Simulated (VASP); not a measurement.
# ZrSe2 (P-3m1) in VASP: further runs

Aim: see how the results for ZrSe2 move with the level of theory and the settings. Levels: LDA, PBE. Tasks: G0W0 quasiparticle levels.

Everything below comes from runs of VASP 6.6.1. Logs are shortened: lines on timing, memory, paths and dates and some standing lists are left out, and cuts for length are marked.

### Step 1. The cell of the first run

It takes space group P-3m1 (No. 164, trigonal). The conventional cell has a = 3.789 Å, b = 3.789 Å, c = 6.181 Å, α = 90.00°, β = 90.00°, γ = 120.00°. Within 3.5 Å of Zr (site symmetry -3m) lie 6 Se at 2.69 Å. Se (site symmetry 3m) has 3 Zr at 2.69 Å within 3.5 Å.

### Step 2. G0W0 quasiparticle levels, LDA

Contents of POSCAR:

```
ZrSe2
1.0
    3.7893855234      0.0000000000      0.0000000000
   -1.8946927617      3.2817041280      0.0000000000
    0.0000000000      0.0000000000      6.1806783487
Zr Se
1 2
Direct
    0.0000000000      0.0000000000      0.0000000000
    0.3333333333      0.6666666667      0.2537453251
    0.6666666667      0.3333333333      0.7462546749
```

Contents of INCAR.step1:

```
PREC     = Accurate       # precision mode
ENCUT    = 500            # plane-wave cutoff, eV
EDIFF    = 1E-8           # SCF threshold, eV
ISMEAR   = 0              # smearing method
SIGMA    = 0.01           # smearing width, eV
LREAL    = False          # projectors in reciprocal space
LASPH    = True           # aspherical terms in the spheres
NELM     = 80             # most SCF steps
ALGO     = Normal         # electronic algorithm
LWAVE    = True           # write WAVECAR
LCHARG   = False          # write CHGCAR
GGA      = CA             # functional
```

Contents of INCAR.step2:

```
PREC     = Accurate       # precision mode
ENCUT    = 500            # plane-wave cutoff, eV
EDIFF    = 1E-8           # SCF threshold, eV
ISMEAR   = 0              # smearing method
SIGMA    = 0.01           # smearing width, eV
LREAL    = False          # projectors in reciprocal space
LASPH    = True           # aspherical terms in the spheres
NELM     = 1              # most SCF steps
ALGO     = Exact          # electronic algorithm
LWAVE    = True           # write WAVECAR
LCHARG   = False          # write CHGCAR
GGA      = CA             # functional
NBANDS   = 56             # bands
LOPTICS  = True           # frequency-dependent dielectric function
ISTART   = 1
```

Contents of INCAR.step3:

```
PREC     = Accurate       # precision mode
ENCUT    = 500            # plane-wave cutoff, eV
EDIFF    = 1E-8           # SCF threshold, eV
ISMEAR   = 0              # smearing method
SIGMA    = 0.01           # smearing width, eV
LREAL    = False          # projectors in reciprocal space
LASPH    = True           # aspherical terms in the spheres
ALGO     = EVGW0          # electronic algorithm
LWAVE    = False          # write WAVECAR
LCHARG   = False          # write CHGCAR
GGA      = CA             # functional
NELMGW   = 1            
NBANDS   = 56             # bands
ENCUTGW  = 60             # cutoff of the response function
NOMEGA   = 48             # frequency points
PRECFOCK = Fast         
ISTART   = 1            
NBANDSGW = 20
```

Contents of KPOINTS:

```
Automatic mesh
0
Gamma
  3 3 2
```

Potentials or basis: VASP PAW LDA potentials, release 64 (Zr_sv_GW, Se_GW).

Command:

```bash
$ cat potpaw_LDA.64/Zr_sv_GW/POTCAR potpaw_LDA.64/Se_GW/POTCAR > POTCAR
$ cp INCAR.step1 INCAR
$ mpirun -np 1 vasp_std > vasp.out
$ cp INCAR.step2 INCAR
$ mpirun -np 1 vasp_std > vasp.out
$ cp INCAR.step3 INCAR
$ mpirun -np 1 vasp_std > vasp.out
```

OUTCAR:

```text
PREC = Accurate
   ENCUT = 500
   EDIFF = 1E-8
   ISMEAR = 0
   LREAL = False
   LASPH = True
   GGA = CA
   NELMGW = 1
   ENCUTGW = 60
   PRECFOCK = Fast
   ISTART = 1

 ion  position               nearest neighbor table
   1  0.000  0.000  0.000-   2 2.69   3 2.69   3 2.69   2 2.69   3 2.69   2 2.69
   2  0.333  0.667  0.254-   1 2.69   1 2.69   1 2.69
   3  0.667  0.333  0.746-   1 2.69   1 2.69   1 2.69

  LATTYP: Found a hexagonal cell.
 ALAT       =     3.7893855234
 C/A-ratio  =     1.6310502878

  Lattice vectors:

 A1 = (   3.7893855234,   0.0000000000,   0.0000000000)
 A2 = (  -1.8946927617,   3.2817041280,   0.0000000000)
 A3 = (   0.0000000000,   0.0000000000,   6.1806783487)

Analysis of symmetry for initial positions (statically):
=====================================================================
 Subroutine PRICEL returns:
 Original cell was already a primitive cell.

 Routine SETGRP: Setting up the symmetry group for a
 hexagonal supercell.

 Subroutine GETGRP returns: Found 12 space group operations
 (whereof 12 operations were pure point group operations)
 out of a pool of 24 trial point group operations.

The static configuration has the point symmetry D_3d.

Analysis of symmetry for dynamics (positions and initial velocities):
=====================================================================
 Subroutine PRICEL returns:
 Original cell was already a primitive cell.

 Routine SETGRP: Setting up the symmetry group for a
 hexagonal supercell.

 Subroutine GETGRP returns: Found 12 space group operations
 (whereof 12 operations were pure point group operations)
 out of a pool of 24 trial point group operations.

The dynamic configuration has the point symmetry D_3d.

 Subroutine INISYM returns: Found 12 space group operations
 (whereof 12 operations are pure point group operations),
 and found     1 'primitive' translations

----------------------------------------------------------------------------------------

                                     Primitive cell

  volume of cell :      76.8607

  direct lattice vectors                    reciprocal lattice vectors
     3.789385523  0.000000000  0.000000000     0.263895028  0.152359866  0.000000000
    -1.894692762  3.281704128  0.000000000     0.000000000  0.304719731  0.000000000
     0.000000000  0.000000000  6.180678349     0.000000000  0.000000000  0.161794538

  length of vectors
     3.789385523  3.789385523  6.180678349     0.304719731  0.304719731  0.161794538

  position of ions in fractional coordinates (direct lattice)
     0.000000000  0.000000000  0.000000000
     0.333333333  0.666666667  0.253745325
     0.666666667  0.333333333  0.746254675

  ion indices of the primitive-cell ions
   primitive index   ion index
                 1           1
                 2           2
                 3           3

----------------------------------------------------------------------------------------

 KPOINTS: Automatic mesh

Automatic generation of k-mesh.
 Grid dimensions read from file:
 generate k-points for:    3    3    2

 Generating k-lattice:

  Cartesian coordinates                     Fractional coordinates (reciprocal lattice)
     0.087965009  0.050786622  0.000000000     0.333333333 -0.000000000  0.000000000
     0.000000000  0.101573244  0.000000000     0.000000000  0.333333333  0.000000000
     0.000000000  0.000000000  0.080897269     0.000000000  0.000000000  0.500000000

  Length of vectors
     0.101573244  0.101573244  0.080897269

  Shift w.r.t. Gamma in fractional coordinates (k-lattice)
     0.000000000  0.000000000  0.000000000

 Subroutine IBZKPT returns following result:
 ===========================================

 Found      6 irreducible k-points:

 Following reciprocal coordinates:
            Coordinates               Weight
  0.000000  0.000000  0.000000      1.000000
  0.333333  0.000000  0.000000      6.000000
  0.333333  0.333333  0.000000      2.000000
  0.000000  0.000000  0.500000      1.000000
  0.333333  0.000000  0.500000      6.000000
  0.333333  0.333333  0.500000      2.000000
   k-points           NKPTS =      6   k-points in BZ     NKDIM =     18   number of bands    NBANDS=     56
   number of dos      NEDOS =    301   number of ions     NIONS =      3
   total plane-waves  NPLWV =  37632
   dimension x,y,z NGX =    28 NGY =   28 NGZ =   48
   dimension x,y,z NGXF=    56 NGYF=   56 NGZF=   96
   ions per type =               1   2
   NGX,Y,Z   is equivalent  to a cutoff of  12.28, 12.28, 12.91 a.u.
   NGXF,Y,Z  is equivalent  to a cutoff of  24.57, 24.57, 25.82 a.u.
 SYSTEM =  unknown system
   PREC   = accura    normal or accurate (medium, high low for compatibility)
   ISTART =      1    job   : 0-new  1-cont  2-samecut
   ICHARG =      0    charge: 1-file 2-atom 10-const
   ISPIN  =      1    spin polarized calculation?
   LNONCOLLINEAR =      F non collinear calculations
   LSORBIT =      F    spin-orbit coupling
   LASPH  =      T    aspherical Exc in radial PAW
   ENCUT  =  500.0 eV  36.75 Ry    6.06 a.u.   6.91  6.91 11.27*2*pi/ulx,y,z
   NELM   =     60;   NELMIN=  2; NELMDL=  0     # of ELM steps
   EDIFF  = 0.1E-07   stopping-criterion for ELM
   LREAL  =      F    real-space projection
   EDIFFG = 0.1E-06   stopping-criterion for IOM
   NSW    =      0    number of steps for IOM
   IBRION =     -1    ionic relax: 0-MD 1-quasi-New 2-CG
   NFREE  =      0    steps in history (QN), initial steepest desc. (CG)
   ISIF   =      0    stress and relaxation
   ISYM   =      3    0-nonsym 1-usesym 2-fastsym
   POTIM  = 0.5000    time-step for ionic-motion
   TEBEG  =    0.0;   TEEND  =   0.0 temperature during run
   PSTRESS=    0.0 pullay stress
   NELECT =      24.0000    total number of electrons
   NUPDOWN=      -1.0000    fix difference up-down
   EMIN   =  10.00;   EMAX   =-10.00  energy-range for DOS
   EFERMI =   0.00;   METHOD = LEGACY
   ISMEAR =     0;   SIGMA  =   0.01  broadening in eV -4-tet -1-fermi 0-gaus
   EFERMI_NEDOS =   21; number of points for ismear=-14 and -15
   IALGO  =     38    algorithm
   IMIX   =      4    mixing-type and parameters
     AMIX     =   0.40;   BMIX     =  1.00
     AMIX_MAG =   1.60;   BMIX_MAG =  1.00
  volume/ion in A,a.u.               =      25.62       172.89
  Fermi-wavevector in a.u.,A,eV,Ry     =   1.110650  2.098824 16.783370  1.233543
  Thomas-Fermi vector in A             =   2.247204
   LORBIT       =      0    0 simple, 1 ext, 2 COOP (PROOUT), +10 PAW based schemes
   GGA     = CA    functional components
   LHFCALC =     T    Hartree Fock is set to
   PRECFOCK=fast      Normal, Fast or Accurate (Low or Medium for compatibility)
   ENCUT4O =  -1.0   cutoff for four orbital integrals eV
   NKREDX  =     1    reduce k-point grid by
   NKREDY  =     1    reduce k-point grid by
   NKREDZ  =     1    reduce k-point grid by
   AEXX    =    1.0000 exact exchange contribution
   HFSCREEN=    0.0000 screening length (either q_TF or 0.3 A-1)
   HFSCREENC=   0.0000 screening length for correlation (either q_TF or 0.3 A-1)
   ENCUTFOCK=  -1.0 apply spherical cutoff to Coloumb kernel
   IVDW    =     0    specifies the selected vdW correction
   LEPSILON=     F    determine dielectric tensor
   LRPA    =     F    only Hartree local field effects (RPA)
   LRPAFORCE           =     F    calculate RPA forces
   ENCUTGW             =  60.0    cutoff for response function in eV
   ENCUTGWSOFT         =  48.0    soft cutoff for Coulomb kernel in GW response function in eV
   ENCUTLF             =  -1.0    cutoff for local field effects
   NELMGW              =     1    number of iterations in solving QP/BSE equation
   NELMHF              =     1    number of iterations in the inner HF iteration
   NKREDLFX            =     1    NKREDLFY  =   1   NKREDLFZ  =   1
 non-spin polarized calculation
 Gauss-broadening in eV      SIGMA  =   0.01
  energy-cutoff  :      500.00
  volume of cell :       76.86
 maximum number of plane-waves:      1965
 NGX is ok and might be reduce to    28
  NGX = 16; NGY = 16; NGZ = 28
   NGX = 13   NGY = 13   NGZ = 23
 maximum number of plane-waves:        97
 NGX is ok and might be reduce to    10

 QP shifts <psi_nk| G(iteration)W_0 |psi_nk>: iteration 1
 for sc-GW calculations column KS-energies equals QP-energies in previous step
 and V_xc(KS)=  KS-energies - (<T + V_ion + V_H > + <T+V_H+V_ion>^1  + <V_x>^1)

 k-point   1 :       0.0000    0.0000    0.0000
  band No.  KS-energies  QP-energies   sigma(KS)   V_xc(KS)     V^pw_x(r,r')   Z            occupation Imag(sigma)

      1     -45.1074     -46.4934     -22.8586     -20.5367     -34.2043       0.5969       2.0000       1.6284
      2     -23.3338     -23.8710     -20.1659     -19.3539     -27.4617       0.6615       2.0000       0.9676
      3     -23.1782     -23.7245     -20.3326     -19.5120     -27.5426       0.6657       2.0000       0.8522
      4     -23.1782     -23.7245     -20.3326     -19.5120     -27.5426       0.6657       2.0000       0.8522
      5      -9.0005      -8.9233     -12.5641     -12.6767     -19.8929       0.6848       2.0000       1.6508
      6      -7.7322      -7.5979     -13.1919     -13.3889     -19.9717       0.6817       2.0000       1.3089
[... 12 lines left out ...]
     19       9.1204       9.9227      -8.3389      -9.3476      -4.4246       0.7954       0.0000      -0.3156
     20      13.0748      13.9338      -8.6751      -9.7520      -4.2518       0.7976       0.0000      -0.5329

 k-point   2 :       0.3333    0.0000    0.0000
  band No.  KS-energies  QP-energies   sigma(KS)   V_xc(KS)     V^pw_x(r,r')   Z            occupation Imag(sigma)

      1     -45.0980     -46.4936     -22.8616     -20.5461     -34.2059       0.6027       2.0000       1.6392
      2     -23.3219     -23.8543     -20.1515     -19.3472     -27.5212       0.6620       2.0000       0.9894
      3     -23.2985     -23.8647     -20.2502     -19.3979     -27.4949       0.6644       2.0000       0.9070
      4     -23.2089     -23.7587     -20.3068     -19.4791     -27.5477       0.6642       2.0000       0.8712
      5      -8.2262      -8.1132     -12.9343     -13.1000     -19.9354       0.6817       2.0000       1.4412
      6      -7.7857      -7.6260     -13.1652     -13.3999     -20.0162       0.6807       2.0000       1.3347
[... 12 lines left out ...]
     19      11.2472      12.3308      -9.2226     -10.5902      -4.9375       0.7923       0.0000      -0.4526
     20      12.2650      13.1122      -8.3719      -9.4464      -4.0059       0.7884       0.0000      -0.4856

 k-point   3 :       0.3333    0.3333    0.0000
  band No.  KS-energies  QP-energies   sigma(KS)   V_xc(KS)     V^pw_x(r,r')   Z            occupation Imag(sigma)

      1     -45.0934     -46.4917     -22.8630     -20.5511     -34.2067       0.6048       2.0000       1.6452
      2     -23.3073     -23.8509     -20.1836     -19.3645     -27.5372       0.6636       2.0000       0.9694
      3     -23.3073     -23.8509     -20.1836     -19.3645     -27.5372       0.6636       2.0000       0.9694
      4     -23.2839     -23.8591     -20.2839     -19.4199     -27.4994       0.6657       2.0000       0.8793
      5      -7.7820      -7.6190     -13.1751     -13.4139     -20.0253       0.6824       2.0000       1.3323
      6      -7.7820      -7.6190     -13.1751     -13.4139     -20.0253       0.6824       2.0000       1.3323
[... 12 lines left out ...]
     19      13.0457      14.2853      -9.8985     -11.4753      -5.2071       0.7861       0.0000      -0.6522
     20      13.0457      14.2853      -9.8985     -11.4753      -5.2071       0.7861       0.0000      -0.6522
[... 25 lines left out ...]
 k-point   5 :       0.3333    0.0000    0.5000
  band No.  KS-energies  QP-energies   sigma(KS)   V_xc(KS)     V^pw_x(r,r')   Z            occupation Imag(sigma)

      1     -45.0981     -46.4888     -22.8616     -20.5462     -34.2059       0.6006       2.0000       1.6393
      2     -23.3219     -23.8547     -20.1516     -19.3474     -27.5200       0.6626       2.0000       0.9895
      3     -23.2986     -23.8630     -20.2486     -19.3974     -27.4914       0.6629       2.0000       0.9062
      4     -23.2090     -23.7581     -20.3070     -19.4791     -27.5483       0.6633       2.0000       0.8711
      5      -8.1335      -7.9907     -12.9720     -13.1820     -19.9816       0.6800       2.0000       1.4257
      6      -7.8824      -7.7561     -13.1234     -13.3086     -19.9604       0.6817       2.0000       1.3459
[... 12 lines left out ...]
     19      10.5787      11.6025      -8.9646     -10.2564      -4.7559       0.7925       0.0000      -0.4115
     20      12.6141      13.6582      -9.3327     -10.6650      -4.8211       0.7836       0.0000      -0.5317

 k-point   6 :       0.3333    0.3333    0.5000
  band No.  KS-energies  QP-energies   sigma(KS)   V_xc(KS)     V^pw_x(r,r')   Z            occupation Imag(sigma)

      1     -45.0932     -46.4922     -22.8632     -20.5507     -34.2068       0.6050       2.0000       1.6448
      2     -23.3071     -23.8507     -20.1833     -19.3645     -27.5357       0.6638       2.0000       0.9695
      3     -23.3071     -23.8507     -20.1833     -19.3645     -27.5357       0.6638       2.0000       0.9695
      4     -23.2839     -23.8594     -20.2836     -19.4195     -27.4966       0.6659       2.0000       0.8791
      5      -7.7844      -7.6213     -13.1712     -13.4101     -20.0238       0.6831       2.0000       1.3361
      6      -7.7844      -7.6213     -13.1712     -13.4101     -20.0238       0.6831       2.0000       1.3361
[... 12 lines left out ...]
     19      11.5871      12.6591      -9.5474     -10.9197      -5.0061       0.7811       0.0000      -0.5213
     20      11.7609      12.4462      -7.6694      -8.5318      -3.6785       0.7947       0.0000      -0.3508
```

Run time: 1.8 min. Hardware: 1 thread of Intel Xeon Platinum 8488C (Sapphire Rapids), shared host; peak memory 0.74 GiB.

What came out:

- Quasiparticle gap: 1.18 eV
- Least direct quasiparticle gap: 1.86 eV
- Band gap of the starting levels on the mesh: 0.38 eV
- Least direct gap of the starting levels on the mesh: 0.86 eV

Caveat: the k points lie up to 0.64 Å⁻¹ apart; screening cutoff and mesh are small and nothing is extrapolated, so the quasiparticle values aren't converged.

(Part 1 of 2 ends here.)

Checking the settings:

The output of the VASP run above holds a warning:

```
Automatic setting of frequency mesh for GW failed. Frequency mesh
properly not suitable for determining QP energies. Consider
increasing number of kpoints.
```

The frequency grid, with NOMEGA = 48 and OMEGAMAX left to VASP, is too coarse for a Kohn–Sham gap of 0.38 eV. By default VASP stretches the grid to reach the deepest valence level, and Zr_sv_GW holds deep semicore states, so few points are left for the transitions near the gap. The warning speaks of k-points, but it appears when OMEGAMAX/NOMEGA is more than about half the Kohn–Sham gap, and a denser frequency grid ends it on the same k mesh.

The run was repeated with these lines in the INCAR, all else as before:

```
NOMEGA = 176
OMEGAMAX = 30
```

The warning no longer appears. A third run, with NOMEGA = 272, tests whether that is enough.

|  | first run | second run | third run |
| --- | --- | --- | --- |
| quasiparticle gap (eV) | 1.18 | 0.95 | 0.93 |
| least direct quasiparticle gap (eV) | 1.86 | 1.59 | 1.58 |

The coarse grid made the gap 0.23 eV wider than the second run's. Refining further moves it by only 0.02 eV, so about 0.93 eV is the value to keep from these settings. The k mesh, the bands and the response cutoff are unchanged, so this says nothing about their convergence.

All runs used VASP 6.6.1, the later ones in a build with local bug fixes that don't change this comparison. The second took 90 s on one core of an Intel Xeon 6975P-C, on a shared host.
